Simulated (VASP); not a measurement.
The system is MgO.

```
Mg O
1.0
     3.30779    0.00000    0.00000
    -1.65389    2.86463    0.00000
     0.00000    0.00000    4.98288
Mg O
2 2
Direct
  0.33333 0.66667 0.00216
  0.66667 0.33333 0.50216
  0.33333 0.66667 0.40244
  0.66667 0.33333 0.90244
```

Base run:

```yaml
Program: VASP 6.6.1
Functional: LDA
Potentials_or_basis: VASP PAW LDA potentials, release 64 (Mg_sv, O)
Cutoff: 600 eV
k_mesh: 7 × 7 × 4
Occupations: gaussian, width 0.01 eV
Spin: no spin polarisation
```

Its results: band gap on the k mesh 3.37 eV, direct; pressure -4.0 GPa; largest force 0.032 eV/Å.

**Question.** The run is repeated on the same cell with these changes: potentials or basis from VASP PAW LDA potentials, release 64 (Mg_sv, O) to VASP PAW LDA potentials, release 64 (Mg, O); cutoff from 600 eV to 520 eV; further incar settings from ALGO = Normal; EDIFF = 1e-06; NBANDS = 24 to ALGO = Normal; EDIFF = 1e-06; NBANDS = 16; valence electrons from 32 to 16. What comes out?

**Answer.** Band gap on the k mesh 3.36 eV, direct; pressure -5.4 GPa; largest force 0.048 eV/Å.

Caveats: the cutoff is under 1.25 times the usual one of these potentials, so pressure, stress and relaxed cells hold a basis-set (Pulay) error (some runs).


Follow-up:

There is a fault in the input of one of the VASP runs behind these results (MgO, LDA, 7×7×4 mesh, Mg_sv). ENCUT = 600 eV leaves little margin over the default cutoff (ENMAX) of the Mg_sv potential. An incomplete basis shows most in the stress, where it acts as a false pressure (Pulay stress), and so also in a relaxed cell. The usual choice for stresses is about 1.3 times the largest ENMAX.

So the calculation was run again with this line in the INCAR, and nothing else changed:

```
ENCUT = 650
```

|  | first run | second run |
| --- | --- | --- |
| pressure (GPa) | -4.02 | -4.34 |
| gap on the k mesh (eV) | 3.37 | 3.37 |
| largest force on an atom (eV/Å) | 0.032 | 0.030 |

With the change the pressure falls by 0.32 GPa. As far as this setting goes, the second run's values are the better ones. The other settings and the input cell are as before, and weren't tested.

Both runs used VASP 6.6.1, the later one in a build with local bug fixes that don't change this comparison. The second took 20 s on one core of an Intel Xeon 6975P-C, on a shared host.

The runs were started with `mpirun -np 1 vasp_std > vasp.out`.
